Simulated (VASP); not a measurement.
# SrMgBiO2 (Cmcm) in VASP: a series of runs

Runs on SrMgBiO2. Level: PBE. Tasks: single point.

All numbers are computed with VASP 6.6.1; they aren't measurements. Logs are shortened: lines on timing, memory, paths and dates and some standing lists are left out, and cuts for length are marked.

**1. The cell of the first run**

It takes space group Cmcm (No. 63, orthorhombic). The conventional cell has a = 5.905 Å, b = 14.473 Å, c = 5.848 Å, α = 90.00°, β = 90.00°, γ = 90.00°. Mg (site symmetry m2m) has 5 Sr at 3.78 to 4.75 Å and 5 Bi at 3.87 to 4.74 Å and 4 Mg at 4.16 Å and 8 O at 4.17 to 4.18 Å within 5.0 Å. O (site symmetry 2) has 2 Bi at 2.28 Å and 2 Sr at 2.45 Å and 3 O at 2.75 to 2.92 Å within 3.0 Å. Within 3.2 Å of Sr (site symmetry m2m) lie 4 O at 2.45 Å. Bi (site symmetry m2m) has 4 O at 2.28 Å within 3.0 Å.

**2. Single point, PBE**

INCAR

```
  PREC = Accurate
  ENCUT = 750
  EDIFF = 1E-6
  ISMEAR = -1
  SIGMA = 0.1
  LREAL = False
  LASPH = True
  NELM = 120
  ALGO = Normal
  ISIF = 2
  LWAVE = False
  LCHARG = False
  GGA = PE
  NBANDS = 58
  GGA_COMPAT = False
```

KPOINTS

```
regular mesh
0
Gamma
  5 5 4
```

POSCAR

```
SrMgBiO2
1.0
    5.9046752445      0.0000000000      0.0000000000
    2.9523376223     -7.2364893634      0.0000000000
    0.0000000000      0.0000000000     -5.8480808046
Mg O Sr Bi
2 4 2 2
Direct
    0.7468342701      0.5063314599      0.7500000000
    0.2531657299      0.4936685401      0.2500000000
    0.2327467356      0.0000000000      0.0000000000
    0.7672532644      0.0000000000      0.5000000000
    0.7672532644      0.0000000000      0.0000000000
    0.2327467356      0.0000000000      0.5000000000
    0.4184857501      0.1630284999      0.7500000000
    0.5815142499      0.8369715001      0.2500000000
    0.0743352259      0.8513295482      0.7500000000
    0.9256647741      0.1486704518      0.2500000000
```

Potentials or basis: VASP PAW PBE potentials, release 64 (Mg_sv, O, Sr_sv, Bi_d).

Started as:

```sh
$ cat potpaw_PBE.64/Mg_sv/POTCAR potpaw_PBE.64/O/POTCAR potpaw_PBE.64/Sr_sv/POTCAR potpaw_PBE.64/Bi_d/POTCAR > POTCAR
$ mpirun -np 1 vasp_std > vasp.out
```

OUTCAR:

```text
PREC = Accurate
   ENCUT = 750
   EDIFF = 1E-6
   ISMEAR = -1
   LREAL = False
   LASPH = True
   NELM = 120
   ISIF = 2
   GGA = PE

 ion  position               nearest neighbor table
   1  0.747  0.506  0.750-
   2  0.253  0.494  0.250-
   3  0.233  0.000  0.000-  10 2.28   9 2.28   8 2.45   7 2.45
   4  0.767  0.000  0.500-   9 2.28  10 2.28   7 2.45   8 2.45
   5  0.767  0.000  0.000-   9 2.28  10 2.28   7 2.45   8 2.45
   6  0.233  0.000  0.500-  10 2.28   9 2.28   8 2.45   7 2.45
   7  0.418  0.163  0.750-   4 2.45   5 2.45   3 2.45   6 2.45   9 3.72   9 3.72   8 3.76   8 3.76
                            10 4.16  10 4.16  10 4.16  10 4.16
   8  0.582  0.837  0.250-   3 2.45   6 2.45   5 2.45   4 2.45  10 3.72  10 3.72   7 3.76   7 3.76
                             9 4.16   9 4.16   9 4.16   9 4.16
   9  0.074  0.851  0.750-   4 2.28   5 2.28   3 2.28   6 2.28  10 3.63  10 3.63   7 3.72   7 3.72
                             8 4.16   8 4.16   8 4.16   8 4.16
  10  0.926  0.149  0.250-   3 2.28   6 2.28   5 2.28   4 2.28   9 3.63   9 3.63   8 3.72   8 3.72
                             7 4.16   7 4.16   7 4.16   7 4.16

  LATTYP: Found a base centered orthorhombic cell.
 ALAT       =     5.9046752445
 B/A-ratio  =     2.4511049512
 C/A-ratio  =     0.9904153171

  Lattice vectors:

 A1 = (   2.9523376222,   7.2364893634,   0.0000000000)
 A2 = (   2.9523376223,  -7.2364893634,   0.0000000000)
 A3 = (   0.0000000000,   0.0000000000,  -5.8480808046)

Analysis of symmetry for initial positions (statically):
=====================================================================
 Subroutine PRICEL returns:
 Original cell was already a primitive cell.

 Routine SETGRP: Setting up the symmetry group for a
 base centered orthorhombic supercell.

 Subroutine GETGRP returns: Found  8 space group operations
 (whereof  4 operations were pure point group operations)
 out of a pool of  8 trial point group operations.

The static configuration has the point symmetry C_2h.
 The point group associated with its full space group is D_2h.

Analysis of symmetry for dynamics (positions and initial velocities):
=====================================================================
 Subroutine PRICEL returns:
 Original cell was already a primitive cell.

 Routine SETGRP: Setting up the symmetry group for a
 base centered orthorhombic supercell.

 Subroutine GETGRP returns: Found  8 space group operations
 (whereof  4 operations were pure point group operations)
 out of a pool of  8 trial point group operations.

The dynamic configuration has the point symmetry C_2h.
 The point group associated with its full space group is D_2h.

 Subroutine INISYM returns: Found  8 space group operations
 (whereof  4 operations are pure point group operations),
 and found     1 'primitive' translations

----------------------------------------------------------------------------------------

                                     Primitive cell

  volume of cell :     249.8833

  direct lattice vectors                    reciprocal lattice vectors
     5.904675244  0.000000000  0.000000000     0.169357324  0.069094277  0.000000000
     2.952337622 -7.236489363  0.000000000     0.000000000 -0.138188554  0.000000000
     0.000000000  0.000000000 -5.848080805     0.000000000  0.000000000 -0.170996269

  length of vectors
     5.904675244  7.815566246  5.848080805     0.182909602  0.138188554  0.170996269

  position of ions in fractional coordinates (direct lattice)
     0.746834270  0.506331460  0.750000000
     0.253165730  0.493668540  0.250000000
     0.232746736  0.000000000  0.000000000
     0.767253264  0.000000000  0.500000000
     0.767253264  0.000000000  0.000000000
     0.232746736  0.000000000  0.500000000
     0.418485750  0.163028500  0.750000000
     0.581514250  0.836971500  0.250000000
     0.074335226  0.851329548  0.750000000
     0.925664774  0.148670452  0.250000000

  ion indices of the primitive-cell ions
   primitive index   ion index
                 1           1
                 2           2
                 3           3
                 4           4
                 5           5
                 6           6
                 7           7
                 8           8
                 9           9
                10          10

----------------------------------------------------------------------------------------

 KPOINTS: regular mesh

Automatic generation of k-mesh.
 Grid dimensions read from file:
 generate k-points for:    5    5    4

 Generating k-lattice:

  Cartesian coordinates                     Fractional coordinates (reciprocal lattice)
     0.033871465  0.013818855  0.000000000     0.200000000 -0.000000000  0.000000000
     0.000000000 -0.027637711  0.000000000     0.000000000  0.200000000  0.000000000
     0.000000000  0.000000000 -0.042749067     0.000000000  0.000000000  0.250000000

  Length of vectors
     0.036581920  0.027637711  0.042749067

  Shift w.r.t. Gamma in fractional coordinates (k-lattice)
     0.000000000  0.000000000  0.000000000

 Subroutine IBZKPT returns following result:
 ===========================================

 Found     27 irreducible k-points:

 Following reciprocal coordinates:
            Coordinates               Weight
  0.000000  0.000000  0.000000      1.000000
  0.200000  0.000000  0.000000      4.000000
  0.400000  0.000000  0.000000      4.000000
  0.000000  0.200000  0.000000      2.000000
  0.400000  0.200000  0.000000      2.000000
 -0.400000  0.200000  0.000000      4.000000
[... 16 lines left out ...]
  0.400000  0.200000  0.500000      2.000000
 -0.400000  0.200000  0.500000      4.000000
 [... further k-points ...]
   k-points           NKPTS =     27   k-points in BZ     NKDIM =     27   number of bands    NBANDS=     58
   number of dos      NEDOS =    301   number of ions     NIONS =     10
   total plane-waves  NPLWV = 204120
   dimension x,y,z NGX =    54 NGY =   70 NGZ =   54
   dimension x,y,z NGXF=   108 NGYF=  140 NGZF=  108
   ions per type =               2   4   2   2
   NGX,Y,Z   is equivalent  to a cutoff of  15.20, 14.89, 15.35 a.u.
   NGXF,Y,Z  is equivalent  to a cutoff of  30.41, 29.78, 30.70 a.u.
 SYSTEM =  unknown system
   PREC   = accura    normal or accurate (medium, high low for compatibility)
   ISTART =      0    job   : 0-new  1-cont  2-samecut
   ICHARG =      2    charge: 1-file 2-atom 10-const
   ISPIN  =      1    spin polarized calculation?
   LNONCOLLINEAR =      F non collinear calculations
   LSORBIT =      F    spin-orbit coupling
   LASPH  =      T    aspherical Exc in radial PAW
   ENCUT  =  750.0 eV  55.12 Ry    7.42 a.u.  13.19 17.45 13.06*2*pi/ulx,y,z
   NELM   =    120;   NELMIN=  2; NELMDL= -5     # of ELM steps
   EDIFF  = 0.1E-05   stopping-criterion for ELM
   LREAL  =      F    real-space projection
   EDIFFG = 0.1E-04   stopping-criterion for IOM
   NSW    =      0    number of steps for IOM
   IBRION =     -1    ionic relax: 0-MD 1-quasi-New 2-CG
   NFREE  =      0    steps in history (QN), initial steepest desc. (CG)
   ISIF   =      2    stress and relaxation
   ISYM   =      2    0-nonsym 1-usesym 2-fastsym
   POTIM  = 0.5000    time-step for ionic-motion
   TEBEG  =    0.0;   TEEND  =   0.0 temperature during run
   PSTRESS=    0.0 pullay stress
   NELECT =      94.0000    total number of electrons
   NUPDOWN=      -1.0000    fix difference up-down
   EMIN   =  10.00;   EMAX   =-10.00  energy-range for DOS
   EFERMI =   0.00;   METHOD = LEGACY
   ISMEAR =    -1;   SIGMA  =   0.10  broadening in eV -4-tet -1-fermi 0-gaus
   EFERMI_NEDOS =   21; number of points for ismear=-14 and -15
   IALGO  =     38    algorithm
   IMIX   =      4    mixing-type and parameters
     AMIX     =   0.40;   BMIX     =  1.00
     AMIX_MAG =   1.60;   BMIX_MAG =  1.00
  volume/ion in A,a.u.               =      24.99       168.63
  Fermi-wavevector in a.u.,A,eV,Ry     =   1.181785  2.233249 19.002100  1.396615
  Thomas-Fermi vector in A             =   2.318051
   LORBIT       =      0    0 simple, 1 ext, 2 COOP (PROOUT), +10 PAW based schemes
   GGA     = PE    functional components
   LHFCALC =     F    Hartree Fock is set to
   AEXX    =    0.0000 exact exchange contribution
   IVDW    =     0    specifies the selected vdW correction
   LEPSILON=     F    determine dielectric tensor
   LRPA    =     F    only Hartree local field effects (RPA)
 non-spin polarized calculation
  energy-cutoff  :      750.00
  volume of cell :      249.88
 maximum number of plane-waves:     11690
 NGX is ok and might be reduce to    54
   NGX = 27   NGY = 35   NGZ = 27

 number of electron      94.0000020 magnetization

 Free energy of the ion-electron system (eV)
  ---------------------------------------------------
  ext. energy  EPLUGINS =         0.00000000
  ---------------------------------------------------
  free energy    TOTEN  =       -45.86245857 eV

  energy without entropy =      -45.73561176  energy(sigma->0) =      -45.79903516

 E-fermi :   3.5432     XC(G=0):  -8.6140

 val. band max:        3.5351066913   @ k =  -0.2000   0.2000   0.5000
 cond. band min:       3.5460058382   @ k =   0.2000   0.0000   0.0000
 fundamental gap:      0.0108991470
 Fermi energy:         3.5432440437

 k-point     1 :       0.0000    0.0000    0.0000
  band No.  band energies     occupation
      1     -73.2371      2.00000
      2     -73.2370      2.00000
      3     -40.0390      2.00000
      4     -40.0389      2.00000
      5     -39.9921      2.00000
      6     -39.9917      2.00000
[... 50 lines left out ...]
     57       6.8996      0.00000
     58       7.4639      0.00000

 k-point     2 :       0.2000    0.0000    0.0000
  band No.  band energies     occupation
      1     -73.2371      2.00000
      2     -73.2370      2.00000
      3     -40.0390      2.00000
      4     -40.0389      2.00000
      5     -39.9920      2.00000
      6     -39.9917      2.00000
[... 1337 lines left out ...]
      2     -73.2371      2.00000
      3     -40.0390      2.00000
      4     -40.0390      2.00000
      5     -39.9920      2.00000
      6     -39.9920      2.00000
[... 50 lines left out ...]
     57       7.5706      0.00000
     58       7.5709      0.00000

 [... further k-points ...]

------------------------ aborting loop because EDIFF is reached ----------------------------------------

  FORCE on cell =-STRESS in cart. coord.  units (eV):
  Direction    XX          YY          ZZ          XY          YZ          ZX
  --------------------------------------------------------------------------------------
  -------------------------------------------------------------------------------------
  Total        0.0783038     -0.0719963      0.0812733      0.0000000      0.0000000      0.0000000
  in kB        0.5020608     -0.4616188      0.5211002      0.0000000      0.0000000      0.0000000
  external PRESSURE =       0.1871807 kB  Pullay stress =       0.0000000 kB

 VOLUME and BASIS-vectors are now :
 -----------------------------------------------------------------------------
  energy-cutoff  :      750.00
  volume of cell :      249.88
      direct lattice vectors                 reciprocal lattice vectors
     5.904675244  0.000000000  0.000000000     0.169357324  0.069094277  0.000000000
     2.952337622 -7.236489363  0.000000000     0.000000000 -0.138188554  0.000000000
     0.000000000  0.000000000 -5.848080805     0.000000000  0.000000000 -0.170996269

 POSITION                                       TOTAL-FORCE (eV/Angst)
 -----------------------------------------------------------------------------------
      5.90468     -3.66406     -4.38606        -0.000000      0.000138     -0.000000
      2.95234     -3.57243     -1.46202         0.000000     -0.000138     -0.000000
      1.37429      0.00000      0.00000        -0.024783     -0.000000      0.000000
      4.53038      0.00000     -2.92404         0.024783     -0.000000      0.000000
      4.53038      0.00000      0.00000         0.024783     -0.000000     -0.000000
      1.37429      0.00000     -2.92404        -0.024783     -0.000000     -0.000000
      2.95234     -1.17975     -4.38606         0.000000     -0.062804      0.000000
      5.90468     -6.05674     -1.46202        -0.000000      0.062804     -0.000000
      2.95234     -6.16064     -4.38606        -0.000000      0.042839     -0.000000
      5.90468     -1.07585     -1.46202         0.000000     -0.042839     -0.000000
 -----------------------------------------------------------------------------------
    total drift:                               -0.000001      0.000001     -0.000000

  FREE ENERGIE OF THE ION-ELECTRON SYSTEM (eV)
  ---------------------------------------------------
  free  energy   TOTEN  =       -45.8624585650 eV

  energy  without entropy=      -45.7356117626  energy(sigma->0) =      -45.79903516
```

Run time: 9.1 min. Hardware: 1 thread of Intel Xeon 6975P-C (Granite Rapids), shared host; peak memory 0.88 GiB.

What came out:

* Free energy: -45.8625 eV
* Pressure: 0.0 GPa
* Largest force: 0.063 eV/Å
* Band gap on the k mesh: zero (bands 47 and 48 overlap by 1.08 eV)

Forces in eV/Å, atoms in the order of the input:
```
Mg   0.000  0.000  0.000
Mg   0.000  0.000  0.000
O   -0.025  0.000  0.000
O    0.025  0.000  0.000
O    0.025  0.000  0.000
O   -0.025  0.000  0.000
Sr   0.000 -0.063  0.000
Sr   0.000  0.063  0.000
Bi   0.000  0.043  0.000
Bi   0.000 -0.043  0.000
```

Caveat: spin-orbit coupling is left out, which moves the levels of the heavy elements.

(Part 1 of 2 ends here.)

The «fundamental gap» in VASP's log is the distance between the sampled levels on either side of the Fermi energy, which even a metal has on a finite mesh.
